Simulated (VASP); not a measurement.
# Sb in VASP: single point with LDA

Aim: the single point of Sb with LDA.

Everything below comes from runs of VASP 6.6.1. Logs are shortened: lines on timing, memory, paths and dates and some standing lists are left out, and cuts for length are marked.

## (1) The cell of the first run

The cell holds a slab with vacuum, 12 atoms: a = 3.353 Å, b = 3.353 Å, c = 41.084 Å, α = 90.00°, β = 90.00°, γ = 90.00°.

## (2) Single point, LDA

Contents of INCAR:

```
SYSTEM = Sb
PREC = Accurate
ENCUT = 520
EDIFF = 1E-6
ISMEAR = -1
SIGMA = 0.02
LREAL = .False.
LASPH = .True.
NELM = 80
ALGO = Normal
ISIF = 2
LWAVE = .False.
LCHARG = .False.
LDIPOL = .True.
IDIPOL = 3
DIPOL = 0.5 0.5 0.500
GGA = CA
NBANDS = 42
```

Contents of KPOINTS:

```
Automatic mesh
0
Gamma
  15 15 1
  0 0 0
```

Contents of POSCAR:

```
Sb
1.0
    2.3712425216     -2.3712425216      0.0000000000
    2.3712425216      2.3712425216      0.0000000000
    0.0000000000      0.0000000000     41.0836677376
Sb
12
Direct
    0.0000000000      0.0000000000      0.1825542950
    0.5000000000      0.5000000000      0.2402716959
    0.0000000000      0.0000000000      0.2979890968
    0.5000000000      0.5000000000      0.3557064977
    0.0000000000      0.0000000000      0.4134238986
    0.5000000000      0.5000000000      0.4711412995
    0.0000000000      0.0000000000      0.5288587005
    0.5000000000      0.5000000000      0.5865761014
    0.0000000000      0.0000000000      0.6442935023
    0.5000000000      0.5000000000      0.7020109032
    0.0000000000      0.0000000000      0.7597283041
    0.5000000000      0.5000000000      0.8174457050
```

Potentials or basis: VASP PAW LDA potentials, release 64 (Sb).

Launch:

```
> cat potpaw_LDA.64/Sb/POTCAR > POTCAR
> mpirun -np 1 vasp_std > vasp.out
```

OUTCAR:

```text
SYSTEM = Sb
   PREC = Accurate
   ENCUT = 520
   EDIFF = 1E-6
   ISMEAR = -1
   LREAL = .False.
   LASPH = .True.
   NELM = 80
   ISIF = 2
   GGA = CA

 ion  position               nearest neighbor table
   1  0.000  0.000  0.183-   2 3.35   2 3.35   2 3.35   2 3.35
   2  0.500  0.500  0.240-   1 3.35   1 3.35   1 3.35   1 3.35   3 3.35   3 3.35   3 3.35   3 3.35

   3  0.000  0.000  0.298-   4 3.35   4 3.35   4 3.35   4 3.35   2 3.35   2 3.35   2 3.35   2 3.35

   4  0.500  0.500  0.356-   3 3.35   3 3.35   3 3.35   3 3.35   5 3.35   5 3.35   5 3.35   5 3.35
[... 11 lines left out ...]
  10  0.500  0.500  0.702-   9 3.35   9 3.35   9 3.35   9 3.35  11 3.35  11 3.35  11 3.35  11 3.35

  11  0.000  0.000  0.760-  12 3.35  12 3.35  12 3.35  12 3.35  10 3.35  10 3.35  10 3.35  10 3.35

  12  0.500  0.500  0.817-  11 3.35  11 3.35  11 3.35  11 3.35

  LATTYP: Found a simple tetragonal cell.
 ALAT       =     3.3534433337
 C/A-ratio  =    12.2511888972

  Lattice vectors:

 A1 = (   2.3712425216,  -2.3712425216,   0.0000000000)
 A2 = (   2.3712425216,   2.3712425216,   0.0000000000)
 A3 = (   0.0000000000,   0.0000000000,  41.0836677376)

Analysis of symmetry for initial positions (statically):
=====================================================================
 Subroutine PRICEL returns:
 Original cell was already a primitive cell.

 Routine SETGRP: Setting up the symmetry group for a
 simple tetragonal supercell.

 Subroutine GETGRP returns: Found 16 space group operations
 (whereof  8 operations were pure point group operations)
 out of a pool of 16 trial point group operations.

The static configuration has the point symmetry C_4v.
 The point group associated with its full space group is D_4h.

Analysis of symmetry for dynamics (positions and initial velocities):
=====================================================================
 Subroutine PRICEL returns:
 Original cell was already a primitive cell.

 Routine SETGRP: Setting up the symmetry group for a
 simple tetragonal supercell.

 Subroutine GETGRP returns: Found 16 space group operations
 (whereof  8 operations were pure point group operations)
 out of a pool of 16 trial point group operations.

The dynamic configuration has the point symmetry C_4v.
 The point group associated with its full space group is D_4h.

 Subroutine INISYM returns: Found 16 space group operations
 (whereof  8 operations are pure point group operations),
 and found     1 'primitive' translations

----------------------------------------------------------------------------------------

                                     Primitive cell

  volume of cell :     462.0098

  direct lattice vectors                    reciprocal lattice vectors
     2.371242522 -2.371242522  0.000000000     0.210859916 -0.210859916  0.000000000
     2.371242522  2.371242522  0.000000000     0.210859916  0.210859916  0.000000000
     0.000000000  0.000000000 41.083667738     0.000000000  0.000000000  0.024340573

  length of vectors
     3.353443334  3.353443334 41.083667738     0.298200954  0.298200954  0.024340573

  position of ions in fractional coordinates (direct lattice)
     0.000000000  0.000000000  0.182554295
     0.500000000  0.500000000  0.240271696
     0.000000000  0.000000000  0.297989097
     0.500000000  0.500000000  0.355706498
     0.000000000  0.000000000  0.413423899
     0.500000000  0.500000000  0.471141299
     0.000000000  0.000000000  0.528858701
     0.500000000  0.500000000  0.586576101
     0.000000000  0.000000000  0.644293502
     0.500000000  0.500000000  0.702010903
     0.000000000  0.000000000  0.759728304
     0.500000000  0.500000000  0.817445705

  ion indices of the primitive-cell ions
   primitive index   ion index
                 1           1
                 2           2
                 3           3
                 4           4
                 5           5
                 6           6
                 7           7
                 8           8
                 9           9
                10          10
                11          11
                12          12

----------------------------------------------------------------------------------------

 KPOINTS: Automatic mesh

Automatic generation of k-mesh.
 Grid dimensions read from file:
 generate k-points for:   15   15    1

 Generating k-lattice:

  Cartesian coordinates                     Fractional coordinates (reciprocal lattice)
     0.014057328 -0.014057328  0.000000000     0.066666667  0.000000000  0.000000000
     0.014057328  0.014057328  0.000000000     0.000000000  0.066666667  0.000000000
     0.000000000  0.000000000  0.024340573     0.000000000  0.000000000  1.000000000

  Length of vectors
     0.019880064  0.019880064  0.024340573

  Shift w.r.t. Gamma in fractional coordinates (k-lattice)
     0.000000000  0.000000000  0.000000000

 Subroutine IBZKPT returns following result:
 ===========================================

 Found     36 irreducible k-points:

 Following reciprocal coordinates:
            Coordinates               Weight
  0.000000  0.000000  0.000000      1.000000
  0.066667  0.000000  0.000000      4.000000
  0.133333  0.000000  0.000000      4.000000
  0.200000  0.000000  0.000000      4.000000
  0.266667  0.000000  0.000000      4.000000
  0.333333  0.000000  0.000000      4.000000
[... 16 lines left out ...]
  0.266667  0.200000  0.000000      8.000000
  0.333333  0.200000  0.000000      8.000000
 [... further k-points ...]
   k-points           NKPTS =     36   k-points in BZ     NKDIM =     36   number of bands    NBANDS=     42
   number of dos      NEDOS =    301   number of ions     NIONS =     12
   total plane-waves  NPLWV = 250880
   dimension x,y,z NGX =    28 NGY =   28 NGZ =  320
   dimension x,y,z NGXF=    56 NGYF=   56 NGZF=  640
   ions per type =              12
   NGX,Y,Z   is equivalent  to a cutoff of  13.88, 13.88, 12.95 a.u.
   NGXF,Y,Z  is equivalent  to a cutoff of  27.76, 27.76, 25.90 a.u.
 SYSTEM =  Sb
   PREC   = accura    normal or accurate (medium, high low for compatibility)
   ISTART =      0    job   : 0-new  1-cont  2-samecut
   ICHARG =      2    charge: 1-file 2-atom 10-const
   ISPIN  =      1    spin polarized calculation?
   LNONCOLLINEAR =      F non collinear calculations
   LSORBIT =      F    spin-orbit coupling
   LASPH  =      T    aspherical Exc in radial PAW
   ENCUT  =  520.0 eV  38.22 Ry    6.18 a.u.   6.24  6.24 76.39*2*pi/ulx,y,z
   NELM   =     80;   NELMIN=  2; NELMDL= -5     # of ELM steps
   EDIFF  = 0.1E-05   stopping-criterion for ELM
   LREAL  =      F    real-space projection
   EDIFFG = 0.1E-04   stopping-criterion for IOM
   NSW    =      0    number of steps for IOM
   IBRION =     -1    ionic relax: 0-MD 1-quasi-New 2-CG
   NFREE  =      0    steps in history (QN), initial steepest desc. (CG)
   ISIF   =      2    stress and relaxation
   ISYM   =      2    0-nonsym 1-usesym 2-fastsym
   POTIM  = 0.5000    time-step for ionic-motion
   TEBEG  =    0.0;   TEEND  =   0.0 temperature during run
   PSTRESS=    0.0 pullay stress
   NELECT =      60.0000    total number of electrons
   NUPDOWN=      -1.0000    fix difference up-down
   EMIN   =  10.00;   EMAX   =-10.00  energy-range for DOS
   EFERMI =   0.00;   METHOD = LEGACY
   ISMEAR =    -1;   SIGMA  =   0.02  broadening in eV -4-tet -1-fermi 0-gaus
   EFERMI_NEDOS =   21; number of points for ismear=-14 and -15
   IALGO  =     38    algorithm
   IMIX   =      4    mixing-type and parameters
     AMIX     =   0.40;   BMIX     =  1.00
     AMIX_MAG =   1.60;   BMIX_MAG =  1.00
  volume/ion in A,a.u.               =      38.50       259.82
  Fermi-wavevector in a.u.,A,eV,Ry     =   0.829039  1.566656  9.351357  0.687305
  Thomas-Fermi vector in A             =   1.941518
   LORBIT       =      0    0 simple, 1 ext, 2 COOP (PROOUT), +10 PAW based schemes
   GGA     = CA    functional components
   LHFCALC =     F    Hartree Fock is set to
   AEXX    =    0.0000 exact exchange contribution
   IVDW    =     0    specifies the selected vdW correction
   LEPSILON=     F    determine dielectric tensor
   LRPA    =     F    only Hartree local field effects (RPA)
 non-spin polarized calculation
  energy-cutoff  :      520.00
  volume of cell :      462.01
 maximum number of plane-waves:     12518
 NGX is ok and might be reduce to    28
   NGX = 13   NGY = 13   NGZ =153

 dipolmoment           0.000000      0.000000     -0.000000 electrons x Angstroem

 number of electron      60.0000003 magnetization

 dipolmoment           0.000000      0.000000      0.000000 electrons x Angstroem

 Free energy of the ion-electron system (eV)
  ---------------------------------------------------
  ext. energy  EPLUGINS =         0.00000000
  ---------------------------------------------------
  free energy    TOTEN  =       -53.56395556 eV

  energy without entropy =      -53.54738222  energy(sigma->0) =      -53.55566889

 E-fermi :   4.5123     XC(G=0):  -7.6363

 val. band max:        4.5115351766   @ k =   0.4000   0.2000   0.0000
 cond. band min:       4.5151501957   @ k =   0.2000   0.0667   0.0000
 fundamental gap:      0.0036150191
 Fermi energy:         4.5122576866

 k-point     1 :       0.0000    0.0000    0.0000
  band No.  band energies     occupation
      1      -8.4885      2.00000
      2      -8.3576      2.00000
      3      -8.1385      2.00000
      4      -7.8381      2.00000
      5      -7.4371      2.00000
      6      -6.9670      2.00000
[... 1069 lines left out ...]
     41       6.3942      0.00000
     42       6.5486      0.00000

 [... further k-points ...]

------------------------ aborting loop because EDIFF is reached ----------------------------------------

 vacuum level on the upper side and lower side of the slab       (xc-potential included)        -0.150        -0.150

  FORCE on cell =-STRESS in cart. coord.  units (eV):
  Direction    XX          YY          ZZ          XY          YZ          ZX
  --------------------------------------------------------------------------------------
  -------------------------------------------------------------------------------------
  Total       -7.3173363     -7.3173363     -4.7217008      0.0000000      0.0000000      0.0000000
  in kB      -25.3753736    -25.3753736    -16.3741172      0.0000000      0.0000000      0.0000000
  external PRESSURE =     -22.3749548 kB  Pullay stress =       0.0000000 kB

 VOLUME and BASIS-vectors are now :
 -----------------------------------------------------------------------------
  energy-cutoff  :      520.00
  volume of cell :      462.01
      direct lattice vectors                 reciprocal lattice vectors
     2.371242522 -2.371242522  0.000000000     0.210859916 -0.210859916  0.000000000
     2.371242522  2.371242522  0.000000000     0.210859916  0.210859916  0.000000000
     0.000000000  0.000000000 41.083667738     0.000000000  0.000000000  0.024340573

 POSITION                                       TOTAL-FORCE (eV/Angst)
 -----------------------------------------------------------------------------------
      0.00000      0.00000      7.50000         0.000000     -0.000000      0.407369
      2.37124      0.00000      9.87124        -0.000000     -0.000000     -0.291212
      0.00000      0.00000     12.24249        -0.000000      0.000000      0.002301
      2.37124      0.00000     14.61373        -0.000000      0.000000      0.050491
      0.00000      0.00000     16.98497         0.000000      0.000000     -0.034723
      2.37124      0.00000     19.35621         0.000000     -0.000000     -0.041218
      0.00000      0.00000     21.72746        -0.000000      0.000000      0.041218
      2.37124      0.00000     24.09870        -0.000000     -0.000000      0.034723
      0.00000      0.00000     26.46994         0.000000     -0.000000     -0.050491
      2.37124      0.00000     28.84118        -0.000000      0.000000     -0.002301
      0.00000      0.00000     31.21243         0.000000      0.000000      0.291212
      2.37124      0.00000     33.58367         0.000000      0.000000     -0.407369
 -----------------------------------------------------------------------------------
    total drift:                               -0.000000      0.000000     -0.000000

  FREE ENERGIE OF THE ION-ELECTRON SYSTEM (eV)
  ---------------------------------------------------
  free  energy   TOTEN  =       -53.5639555574 eV

  energy  without entropy=      -53.5473822242  energy(sigma->0) =      -53.55566889

 vacuum level on the upper side and lower side of the slab         8.943         8.943
```

It took 20 min on 1 thread of Intel Xeon Platinum 8559C (Emerald Rapids), shared host; peak memory 0.71 GiB.

Results:

```
Free energy   : -53.5640 eV
Largest force : 0.407 eV/Å
```

Forces on the atoms (eV/Å):
```
Sb   0.000  0.000  0.407
Sb   0.000  0.000 -0.291
Sb   0.000  0.000  0.002
Sb   0.000  0.000  0.050
Sb   0.000  0.000 -0.035
Sb   0.000  0.000 -0.041
Sb   0.000  0.000  0.041
Sb   0.000  0.000  0.035
Sb   0.000  0.000 -0.050
Sb   0.000  0.000 -0.002
Sb   0.000  0.000  0.291
Sb   0.000  0.000 -0.407
```

Caveat: the highest band isn't always empty, so the run may have too few bands; spin-orbit coupling is left out, which moves the levels of the heavy elements.

A closer look at the VASP input:

There is a warning in the output of the VASP run above:

```
Your highest band is occupied at some k-points! Unless you are
performing a calculation for an insulator or semiconductor, without
unoccupied bands, you have included TOO FEW BANDS!! Please increase
the parameter NBANDS in file INCAR to ensure that the highest band
is unoccupied at all k-points. It is always recommended to include
a few unoccupied bands to accelerate the convergence of
molecular-dynamics runs (even for insulators or semiconductors),
since the presence of unoccupied bands improves wavefunction
prediction and helps to suppress 'band-crossings'.
```

With 42 bands the highest one wasn't always empty. A run without an empty band can't tell whether further states should be occupied, and if they should, its results are off.

So the calculation was run again with this line in the INCAR, and nothing else changed:

```
NBANDS = 59
```

The warning no longer appears.

|  | first run | second run |
| --- | --- | --- |
| energy per atom, σ → 0 (eV) | -4.4630 | -4.4630 |
| pressure (GPa) | -2.24 | -2.24 |
| largest force on an atom (eV/Å) | 0.407 | 0.410 |

Here the values hardly move, which could only be known by checking.

Both runs used VASP 6.6.1, the later one in a build with local bug fixes. The second took 18 min on one core of an Intel Xeon 6975P-C, on a shared host.
